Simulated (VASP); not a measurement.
# SiC (P6_3mc) in VASP: further runs

Aim: see how the results for SiC move with the level of theory and the settings. Levels: PBE, LDA. Tasks: relaxation of cell and atoms, electrostatic potential.

All numbers are computed with VASP 6.6.1; they aren't measurements. Logs are shortened: lines on timing, memory, paths and dates and some standing lists are left out, and cuts for length are marked.

## 1. Starting point

It takes space group P6_3mc (No. 186, hexagonal). The conventional cell has a = 3.087 Å, b = 3.087 Å, c = 5.000 Å, α = 90.00°, β = 90.00°, γ = 120.00°. Si (site symmetry 3m) is surrounded by 4 C at 1.88 to 1.89 Å. C (site symmetry 3m) is surrounded by 4 Si at 1.88 to 1.89 Å.

The cell was built by a generator and isn't the measured one.

## 2. Relaxation of cell and atoms, PBE

INCAR

```
SYSTEM = SiC
PREC = Accurate
ENCUT = 600
EDIFF = 1E-6
ISMEAR = 0
SIGMA = 0.02
LREAL = .False.
LASPH = .True.
NELM = 60
ALGO = Normal
ISIF = 3
LWAVE = .False.
LCHARG = .False.
GGA = PE
IBRION = 2
NSW = 60
EDIFFG = -0.01
LATTICE_CONSTRAINTS = .FALSE. .FALSE. .TRUE.
KPAR = 8
```

KPOINTS

```
regular mesh
0
Gamma
  8 5 5
  0 0 0
```

POSCAR

```
SiC
1.0
    3.0865822896      0.0000000000      0.0000000000
    0.0000000000      5.0002633091      0.0000000000
    0.0000000000      0.0000000000      5.3461173473
Si C
4 4
Direct
    0.0000000000      0.0000000000      0.3333333333
    0.5000000000      0.0000000000      0.8333333333
    0.5000000000      0.5000000000      0.1666666667
    0.0000000000      0.5000000000      0.6666666667
    0.0000000000      0.6220000000      0.3333333333
    0.5000000000      0.6220000000      0.8333333333
    0.5000000000      0.1220000000      0.1666666667
    0.0000000000      0.1220000000      0.6666666667
```

Potentials or basis: VASP PAW PBE potentials, release 64 (Si, C).

Command:

```bash
cat potpaw_PBE.64/Si/POTCAR potpaw_PBE.64/C/POTCAR > POTCAR
mpirun -np 8 vasp_std > vasp.out
```

OUTCAR:

```text
SYSTEM = SiC
   PREC = Accurate
   ENCUT = 600
   EDIFF = 1E-6
   ISMEAR = 0
   LREAL = .False.
   LASPH = .True.
   NELM = 60
   ISIF = 3
   GGA = PE
   IBRION = 2
   NSW = 60
   EDIFFG = -0.01

 ion  position               nearest neighbor table
   1  0.000  0.000  0.333-   7 1.88   7 1.88   8 1.88   5 1.89   3 3.07   3 3.07   3 3.07   3 3.07
                             4 3.07   4 3.07   2 3.09   2 3.09   2 3.09   2 3.09
   2  0.500  0.000  0.833-   8 1.88   8 1.88   7 1.88   6 1.89   4 3.07   4 3.07   4 3.07   4 3.07
                             3 3.07   3 3.07   1 3.09   1 3.09   1 3.09   1 3.09
   3  0.500  0.500  0.167-   5 1.88   5 1.88   6 1.88   7 1.89   1 3.07   1 3.07   1 3.07   1 3.07
                             2 3.07   2 3.07   4 3.09   4 3.09   4 3.09   4 3.09
   4  0.000  0.500  0.667-   6 1.88   6 1.88   5 1.88   8 1.89   2 3.07   2 3.07   2 3.07   2 3.07
                             1 3.07   1 3.07   3 3.09   3 3.09   3 3.09   3 3.09
   5  0.000  0.622  0.333-   3 1.88   3 1.88   4 1.88   1 1.89
   6  0.500  0.622  0.833-   4 1.88   4 1.88   3 1.88   2 1.89
   7  0.500  0.122  0.167-   1 1.88   1 1.88   2 1.88   3 1.89
   8  0.000  0.122  0.667-   2 1.88   2 1.88   1 1.88   4 1.89

  LATTYP: Found a simple orthorhombic cell.
 ALAT       =     3.0865822896
 B/A-ratio  =     1.6200000000
 C/A-ratio  =     1.7320508076

  Lattice vectors:

 A1 = (   3.0865822896,   0.0000000000,   0.0000000000)
 A2 = (   0.0000000000,   5.0002633091,   0.0000000000)
 A3 = (   0.0000000000,   0.0000000000,   5.3461173473)

Analysis of symmetry for initial positions (statically):
=====================================================================
 Subroutine PRICEL returns following result:

  LATTYP: Found a hexagonal cell.
 ALAT       =     3.0865822896
 C/A-ratio  =     1.6200000000

  Lattice vectors:

 A1 = (   1.5432911448,   0.0000000000,   2.6730586736)
 A2 = (   1.5432911448,   0.0000000000,  -2.6730586736)
 A3 = (   0.0000000000,   5.0002633091,   0.0000000000)

   2 primitive cells build up your supercell.

 Routine SETGRP: Setting up the symmetry group for a
 simple orthorhombic supercell.

 Subroutine GETGRP returns: Found  4 space group operations
 (whereof  2 operations were pure point group operations)
 out of a pool of  8 trial point group operations.

The static configuration has the point symmetry C_1h.
 The point group associated with its full space group is C_2v.

Analysis of symmetry for dynamics (positions and initial velocities):
=====================================================================
 Subroutine PRICEL returns following result:

  LATTYP: Found a hexagonal cell.
 ALAT       =     3.0865822896
 C/A-ratio  =     1.6200000000

  Lattice vectors:

 A1 = (   1.5432911448,   0.0000000000,   2.6730586736)
 A2 = (   1.5432911448,   0.0000000000,  -2.6730586736)
 A3 = (   0.0000000000,   5.0002633091,   0.0000000000)

   2 primitive cells build up your supercell.

 Routine SETGRP: Setting up the symmetry group for a
 simple orthorhombic supercell.

 Subroutine GETGRP returns: Found  4 space group operations
 (whereof  2 operations were pure point group operations)
 out of a pool of  8 trial point group operations.

The dynamic configuration has the point symmetry C_1h.
 The point group associated with its full space group is C_2v.

 Subroutine INISYM returns: Found  4 space group operations
 (whereof  2 operations are pure point group operations),
 and found     2 'primitive' translations

----------------------------------------------------------------------------------------

                                     Primitive cell

  volume of cell :      41.2553

  direct lattice vectors                    reciprocal lattice vectors
     1.543291145  0.000000000  2.673058674     0.323982938  0.000000000  0.187051637
     1.543291145  0.000000000 -2.673058674     0.323982938  0.000000000 -0.187051637
     0.000000000  5.000263309  0.000000000     0.000000000  0.199989468  0.000000000

  length of vectors
     3.086582290  3.086582290  5.000263309     0.374103273  0.374103273  0.199989468

  position of ions in fractional coordinates (direct lattice)
     0.333333333  0.666666667  0.000000000
     0.666666667  0.333333333  0.500000000
     0.333333333  0.666666667  0.622000000
     0.666666667  0.333333333  0.122000000

  ion indices of the primitive-cell ions
   primitive index   ion index
                 1           1
                 2           4
                 3           5
                 4           8

----------------------------------------------------------------------------------------

 KPOINTS: regular mesh

Automatic generation of k-mesh.
 Grid dimensions read from file:
 generate k-points for:    8    5    5

 Generating k-lattice:

  Cartesian coordinates                     Fractional coordinates (reciprocal lattice)
     0.040497867  0.000000000  0.000000000     0.125000000  0.000000000  0.000000000
     0.000000000  0.039997894  0.000000000     0.000000000  0.200000000  0.000000000
     0.000000000  0.000000000  0.037410327     0.000000000  0.000000000  0.200000000

  Length of vectors
     0.040497867  0.039997894  0.037410327

  Shift w.r.t. Gamma in fractional coordinates (k-lattice)
     0.000000000  0.000000000  0.000000000

 Subroutine IBZKPT returns following result:
 ===========================================

 Found     45 irreducible k-points:

 Following reciprocal coordinates:
            Coordinates               Weight
  0.000000  0.000000  0.000000      1.000000
  0.125000  0.000000  0.000000      2.000000
  0.250000  0.000000  0.000000      2.000000
  0.375000  0.000000  0.000000      2.000000
  0.500000  0.000000  0.000000      1.000000
  0.000000  0.200000  0.000000      2.000000
[... 16 lines left out ...]
  0.250000  0.200000  0.200000      8.000000
  0.375000  0.200000  0.200000      8.000000
 [... further k-points ...]
   k-points           NKPTS =     45   k-points in BZ     NKDIM =     45   number of bands    NBANDS=     21
   number of dos      NEDOS =    301   number of ions     NIONS =      8
   total plane-waves  NPLWV =  53760
   dimension x,y,z NGX =    28 NGY =   40 NGZ =   48
   dimension x,y,z NGXF=    56 NGYF=   80 NGZF=   96
   ions per type =               4   4
   NGX,Y,Z   is equivalent  to a cutoff of  15.08, 13.30, 14.93 a.u.
   NGXF,Y,Z  is equivalent  to a cutoff of  30.16, 26.60, 29.85 a.u.
 SYSTEM =  SiC
   PREC   = accura    normal or accurate (medium, high low for compatibility)
   ISTART =      0    job   : 0-new  1-cont  2-samecut
   ICHARG =      2    charge: 1-file 2-atom 10-const
   ISPIN  =      1    spin polarized calculation?
   LNONCOLLINEAR =      F non collinear calculations
   LSORBIT =      F    spin-orbit coupling
   LASPH  =      T    aspherical Exc in radial PAW
   ENCUT  =  600.0 eV  44.10 Ry    6.64 a.u.   6.16  9.99 10.68*2*pi/ulx,y,z
   NELM   =     60;   NELMIN=  2; NELMDL= -5     # of ELM steps
   EDIFF  = 0.1E-05   stopping-criterion for ELM
   LREAL  =      F    real-space projection
   EDIFFG = -.1E-01   stopping-criterion for IOM
   NSW    =     60    number of steps for IOM
   IBRION =      2    ionic relax: 0-MD 1-quasi-New 2-CG
   NFREE  =      1    steps in history (QN), initial steepest desc. (CG)
   ISIF   =      3    stress and relaxation
   ISYM   =      2    0-nonsym 1-usesym 2-fastsym
   POTIM  = 0.5000    time-step for ionic-motion
   TEBEG  =    0.0;   TEEND  =   0.0 temperature during run
   PSTRESS=    0.0 pullay stress
   NELECT =      32.0000    total number of electrons
   NUPDOWN=      -1.0000    fix difference up-down
   EMIN   =  10.00;   EMAX   =-10.00  energy-range for DOS
   EFERMI =   0.00;   METHOD = LEGACY
   ISMEAR =     0;   SIGMA  =   0.02  broadening in eV -4-tet -1-fermi 0-gaus
   EFERMI_NEDOS =   21; number of points for ismear=-14 and -15
   IALGO  =     38    algorithm
   IMIX   =      4    mixing-type and parameters
     AMIX     =   0.40;   BMIX     =  1.00
     AMIX_MAG =   1.60;   BMIX_MAG =  1.00
  volume/ion in A,a.u.               =      10.31        69.60
  Fermi-wavevector in a.u.,A,eV,Ry     =   1.193865  2.256077 19.392557  1.425313
  Thomas-Fermi vector in A             =   2.329869
   LORBIT       =      0    0 simple, 1 ext, 2 COOP (PROOUT), +10 PAW based schemes
   GGA     = PE    functional components
   LHFCALC =     F    Hartree Fock is set to
   AEXX    =    0.0000 exact exchange contribution
   IVDW    =     0    specifies the selected vdW correction
   LEPSILON=     F    determine dielectric tensor
   LRPA    =     F    only Hartree local field effects (RPA)
 conjugate gradient relaxation of ions
 non-spin polarized calculation
 Gauss-broadening in eV      SIGMA  =   0.02
  energy-cutoff  :      600.00
  volume of cell :       82.51
 maximum number of plane-waves:      2771
 NGX is ok and might be reduce to    28
   NGX = 13   NGY = 19   NGZ = 21

--------------------------------------- Ionic step        1  -------------------------------------------

 number of electron      32.0000000 magnetization

 Free energy of the ion-electron system (eV)
  ---------------------------------------------------
  ext. energy  EPLUGINS =         0.00000000
  ---------------------------------------------------
  free energy    TOTEN  =       -60.19220621 eV

  energy without entropy =      -60.19220621  energy(sigma->0) =      -60.19220621

------------------------ aborting loop because EDIFF is reached ----------------------------------------

  FORCE on cell =-STRESS in cart. coord.  units (eV):
  Direction    XX          YY          ZZ          XY          YZ          ZX
  --------------------------------------------------------------------------------------
  -------------------------------------------------------------------------------------
  Total        0.9366042      3.9846355      0.9279414      0.0000000      0.0000000      0.0000000
  in kB       18.1868498     77.3730926     18.0186354      0.0000000      0.0000000      0.0000000
  external PRESSURE =      37.8595259 kB  Pullay stress =       0.0000000 kB
[... 195 lines left out ...]
  energy  without entropy=      -60.1940476472  energy(sigma->0) =      -60.19404765

--------------------------------------- Ionic step        6  -------------------------------------------

 number of electron      32.0000001 magnetization

 Free energy of the ion-electron system (eV)
  ---------------------------------------------------
  ext. energy  EPLUGINS =         0.00000000
  ---------------------------------------------------
  free energy    TOTEN  =       -60.19405641 eV

  energy without entropy =      -60.19405641  energy(sigma->0) =      -60.19405641

 E-fermi :   8.3657     XC(G=0): -11.3458

 val. band max:        8.2415377431   @ k =   0.0000   0.0000   0.0000
 cond. band min:      10.6622220676   @ k =   0.3750   0.0000   0.0000
 fundamental gap:      2.4206843246
 Fermi energy:         8.3656722425

 k-point     1 :       0.0000    0.0000    0.0000
  band No.  band energies     occupation
      1      -7.3129      2.00000
      2      -4.0523      2.00000
      3      -3.6395      2.00000
      4      -2.5547      2.00000
      5      -0.3925      2.00000
      6       0.5169      2.00000
[... 550 lines left out ...]
      5       0.5950      2.00000
      6       1.0120      2.00000
[... 13 lines left out ...]
     20      14.4047      0.00000
     21      14.8570      0.00000

 [... further k-points ...]

------------------------ aborting loop because EDIFF is reached ----------------------------------------

  FORCE on cell =-STRESS in cart. coord.  units (eV):
  Direction    XX          YY          ZZ          XY          YZ          ZX
  --------------------------------------------------------------------------------------
  -------------------------------------------------------------------------------------
  Total        0.6809642      4.0548721     -0.0059356      0.0000000      0.0000000      0.0000000
  in kB       13.1795896     78.4792311     -0.1148799      0.0000000      0.0000000      0.0000000
  external PRESSURE =      30.5146469 kB  Pullay stress =       0.0000000 kB
[... 23 lines left out ...]
  FREE ENERGIE OF THE ION-ELECTRON SYSTEM (eV)
  ---------------------------------------------------
  free  energy   TOTEN  =       -60.1940564076 eV

  energy  without entropy=      -60.1940564076  energy(sigma->0) =      -60.19405641

 reached required accuracy - stopping structural energy minimisation
```

It took 41 s on 8 MPI ranks of Intel Xeon Platinum 8488C (Sapphire Rapids), shared host; peak memory 0.29 GiB.

Results:

```
Free energy                            : -60.1941 eV
Relaxed volume                         : 10.35 Å³/atom
Relaxed cell                           : a = 3.087 Å, b = 5.000 Å, c = 5.364 Å, α = 90.00°, β = 90.00°, γ = 90.00°
Space group after relaxing (to 0.05 Å) : P6_3mc (No. 186)
Energy gained by relaxing              : 0.2 meV/atom
Ionic steps                            : 6
Pressure after relaxing                : 3.1 GPa
Largest force after relaxing           : 0.005 eV/Å
Band gap on the k mesh                 : 2.42 eV
```

Forces in eV/Å, atoms in the order of the input:
```
Si   0.000  0.004 -0.004
Si   0.000  0.004 -0.004
Si   0.000  0.004  0.004
Si   0.000  0.004  0.004
C    0.000 -0.004  0.002
C    0.000 -0.004  0.002
C    0.000 -0.004 -0.002
C    0.000 -0.004 -0.002
```

Stress tensor (GPa, compression positive):
```
 1.32  0.00  0.00
 0.00  7.85  0.00
 0.00  0.00 -0.01
```

The path:
```csv
step,energy change (eV),largest force (eV/Å),pressure (GPa),volume (Å³)
1,0.0000,0.0652,3.79,82.51
2,-0.0002,0.0929,2.56,82.97
3,-0.0018,0.0279,3.14,82.75
4,-0.0018,0.0290,3.13,82.75
5,-0.0018,0.0121,3.03,82.79
6,-0.0019,0.0055,3.05,82.78
```

Final structure:
```yaml
crystal:
  lattice:
    - [3.08658, 0.00000, 0.00000]
    - [0.00000, 5.00026, 0.00000]
    - [0.00000, 0.00000, 5.36367]
  atoms:
    - { symbol: Si, position: [0.00000, 0.99971, 0.33347] }
    - { symbol: Si, position: [0.50000, 0.99971, 0.83347] }
    - { symbol: Si, position: [0.50000, 0.49971, 0.16653] }
    - { symbol: Si, position: [0.00000, 0.49971, 0.66653] }
    - { symbol: C, position: [0.00000, 0.62229, 0.33350] }
    - { symbol: C, position: [0.50000, 0.62229, 0.83350] }
    - { symbol: C, position: [0.50000, 0.12229, 0.16650] }
    - { symbol: C, position: [0.00000, 0.12229, 0.66650] }
```

Levels at points of the mesh, in eV from the valence-band top:
```tsv
k point	band 12	band 13	band 14	band 15	band 16	band 17	band 18	band 19	band 20	band 21
(0.00, 0.00, 0.00)	-1.39	-1.16	-0.04	-0.01	0.00	2.71	4.36	4.57	6.39	6.53
(0.50, 0.00, 0.00)	-4.71	-2.88	-2.88	-2.66	-2.66	3.22	3.22	6.72	6.72	7.88
```

Caveat: an odd mesh through Γ misses points on the zone boundary, where band edges often lie.

(Continued in part 2 of 3.)
